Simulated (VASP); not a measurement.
Runs of VASP 6.6.1 on PmTe. It takes space group Pm-3m (No. 221, cubic). The conventional cell has a = 3.763 Å, b = 3.763 Å, c = 3.763 Å, α = 90.00°, β = 90.00°, γ = 90.00°. Pm (site symmetry m-3m) is surrounded by 8 Te at 3.26 Å. Te (site symmetry m-3m) has 8 Pm at 3.26 Å as nearest neighbours. The cell comes from a database or a generator and needn't be the stable form of this composition.

```csv
spin,U,fixed moment (μB),k mesh,supercell,gap on the mesh (eV),pressure (GPa),moment (μB)
"collinear, ferromagnetic start",Pm f U = 2 eV,-,5 × 5 × 5,-,metal,3.0,4.87
"collinear, antiferromagnetic start",Pm f U = 2 eV,-,5 × 5 × 3,"[1, 0, 0, 0, 1, 0, 0, 0, 2]",metal,(b),0.00
"collinear, random start",Pm f U = 3 eV,-,5 × 5 × 5,-,metal,3.9,4.87
"collinear, random start",Pm f U = 2 eV,-,5 × 5 × 5,-,metal,3.3,4.87
"collinear, ferromagnetic start",Pm f U = 2 eV,1,5 × 5 × 5,-,-,(a),1.00
```

Alike in all rows: task single point; level LDA+U; potentials or basis VASP PAW PBE potentials, recommended; cell as given; cutoff (eV) 520; smearing gaussian 0.05 eV.

Question: Estimate the missing entries.

Answer: (a) 1.2; (b) 4.6.

Caveats: the magnetic or orbital state may not be the lowest; the potentials were made for another functional, which shifts forces and pressure; moment held away from its start (some runs).

A k mesh can miss the band edges, and rows without SOC leave out spin-orbit coupling on Pm, Te.

Run times: 5 timed runs behind this (LDA+U single point; inputs of 2 to 4 atoms) needed 27 s to 4 min of wall time each (median 46 s), on one MPI rank of Intel Xeon Platinum 8375C (Ice Lake). Launch command: `mpirun -np 1 vasp_std > vasp.out`. The hosts were shared, so the times are rough.

A closer look at the VASP input:

There is a warning in the output of one of the VASP runs behind these results (PmTe, LDA+U, 5×5×5 mesh):

```
Your highest band is occupied at some k-points! Unless you are
performing a calculation for an insulator or semiconductor, without
unoccupied bands, you have included TOO FEW BANDS!! Please increase
the parameter NBANDS in file INCAR to ensure that the highest band
is unoccupied at all k-points. It is always recommended to include
a few unoccupied bands to accelerate the convergence of
molecular-dynamics runs (even for insulators or semiconductors),
since the presence of unoccupied bands improves wavefunction
prediction and helps to suppress 'band-crossings'.
```

With 15 bands the highest one wasn't always empty. A run without an empty band can't tell whether further states should be occupied, and if they should, its results are off.

So the calculation was run again with this line in the INCAR, and nothing else changed:

```
NBANDS = 21
```

The warning no longer appears.

|  | first run | second run |
| --- | --- | --- |
| pressure (GPa) | 3.94 | 3.78 |
| size of the cell's net moment (μB) | 4.87 | 4.87 |

Here the values hardly move, which could only be known by checking.

Both runs used VASP 6.6.1, the later one in a build with local bug fixes. The second took 32 s on one core of an Intel Xeon Platinum 8375C, on a shared host.
